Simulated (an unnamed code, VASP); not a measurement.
**One calculation of C7N, two programs**

Contents of INCAR:

```
ALGO     = Normal         # electronic algorithm
EDIFF    = 1E-6           # SCF threshold, eV
EDIFFG   = -0.04          # ionic threshold
ENCUT    = 600            # plane-wave cutoff, eV
GGA      = PE             # functional
IBRION   = 2              # ionic algorithm
ISIF     = 3              # what is computed and relaxed
ISMEAR   = 0              # smearing method
LASPH    = T              # aspherical terms in the spheres
LCHARG   = F              # write CHGCAR
LREAL    = F              # projectors in reciprocal space
LWAVE    = F              # write WAVECAR
NELM     = 60             # most SCF steps
NSW      = 90             # ionic steps
PREC     = Accurate       # precision mode
SIGMA    = 0.1            # smearing width, eV
```

KPOINTS

```
k-points
0
Gamma
  4 4 4
```

The input POSCAR:

```
C7N
1.0
    0.0000000000      3.5989283300      3.5989283300
    3.5989283300      0.0000000000      3.5989283300
    3.5989283300      3.5989283300      0.0000000000
C N
7 1
Direct
    0.5000000000      0.0000000000      0.0000000000
    0.0000000000      0.5000000000      0.5000000000
    0.0000000000      0.5000000000      0.0000000000
    0.5000000000      0.0000000000      0.5000000000
    0.0000000000      0.0000000000      0.5000000000
    0.5000000000      0.5000000000      0.0000000000
    0.5000000000      0.5000000000      0.5000000000
    0.0000000000      0.0000000000      0.0000000000
```

Input for the unnamed code:

```yaml
crystal:
  lattice:
    - [0.0, 3.59892833, 3.59892833]
    - [3.59892833, 0.0, 3.59892833]
    - [3.59892833, 3.59892833, 0.0]
  atoms:
    - { symbol: C, position: [0.5, 0.0, 0.0] }
    - { symbol: C, position: [0.0, 0.5, 0.5] }
    - { symbol: C, position: [0.0, 0.5, 0.0] }
    - { symbol: C, position: [0.5, 0.0, 0.5] }
    - { symbol: C, position: [0.0, 0.0, 0.5] }
    - { symbol: C, position: [0.5, 0.5, 0.0] }
    - { symbol: C, position: [0.5, 0.5, 0.5] }
    - { symbol: "N", position: [0.0, 0.0, 0.0] }
basis:
  ecutwfc: 420
kpoints:
  mp_grid: { grid: [4, 4, 4] }
hamiltonian:
  xc: pbe
scf:
  occupations: { method: gaussian, width: 0.1 }
  lower_state_search: "off"
output:
  forces: true
  stress: true
  eigenvalues: true
relax:
  adjacent_minimum: "off"
  f_tol: 0.04
  max_steps: 70
  cell: { stress_tol: 0.4 }
```

Change from the starting cell: species swapped into the Zn7Tc type (Fm-3m, No. 225).

Alike in both runs: task relaxation of cell and atoms; functional PBE; k mesh 4 × 4 × 4; occupations gaussian, width 0.1 eV; no spin polarisation.

|  | VASP | unnamed code |
| --- | --- | --- |
| version | VASP 6.6.1 | unnamed code |
| potentials or method | VASP PAW PBE potentials, release 64 (C, N), cutoff 600 eV | scalar-relativistic, plane waves, PAW |
| valence electrons in the cell | 33 | 33 |

|  | VASP | unnamed code | unnamed code less VASP |
| --- | --- | --- | --- |
| gap on the k mesh at the Fermi level, each at its own relaxed structure (eV) | none | none | - |
| relaxed volume (Å³/atom) | 7.51 | 7.47 | -0.042 |
| relaxed cell length with the largest relative difference (Å) | 4.396 | 4.388 | -0.0081 |

A gap of «none» marks a metal or a gap that the smearing closes.

The k mesh is coarse, so the values compare programs but aren't converged. Noted on VASP's run: the volume moved by over 15 %; too few bands were computed for a metal, which may touch its energy and stress.

Time and hardware:

|  | unnamed code | VASP |
| --- | --- | --- |
| wall time | 10 s | not given |
| run on | 1 thread | 1 core |
| processor | Intel Xeon Platinum 8275CL (Skylake/Cascade Lake) | Intel Xeon 6975P-C (Granite Rapids) |
| launch command | `dft run input.yaml --threads 1 --pin off --max-ram 2048MiB --backend cpu --events-out ev --progress --plain --runs-dir out` | `mpirun -np 1 vasp_std > vasp.out` |

Each time is that of a single run on a host shared with other jobs, which can slow it. The unnamed code's time covers its whole relaxation, of 9 steps. The unnamed code was a development build. These times show the scale of the cost.

Checking the settings:

There is a warning in the output of the VASP run above:

```
Your highest band is occupied at some k-points! Unless you are
performing a calculation for an insulator or semiconductor, without
unoccupied bands, you have included TOO FEW BANDS!! Please increase
the parameter NBANDS in file INCAR to ensure that the highest band
is unoccupied at all k-points. It is always recommended to include
a few unoccupied bands to accelerate the convergence of
molecular-dynamics runs (even for insulators or semiconductors),
since the presence of unoccupied bands improves wavefunction
prediction and helps to suppress 'band-crossings'.
```

With 21 bands the highest one wasn't always empty. A run without an empty band can't tell whether further states should be occupied, and if they should, its results are off.

The run was repeated with this line in the INCAR, all else as before:

```
NBANDS = 30
```

The warning no longer appears.

|  | first run | second run |
| --- | --- | --- |
| energy per atom, σ → 0 (eV) | -4.5678 | -4.5703 |
| relaxed volume per atom (Å³) | 7.51 | 7.48 |
| relaxed length of the first cell vector (Å) | 4.396 | 4.391 |

With the change the energy per atom falls by 0.0025 eV. As far as this setting goes, the second run's values are the better ones. But the second run ends far from its input cell, whose plane waves it kept, so it should be relaxed again from there. The other settings and the input cell are as before, and weren't tested.

Both runs used VASP 6.6.1, the later one in a build with local bug fixes that don't change this comparison.
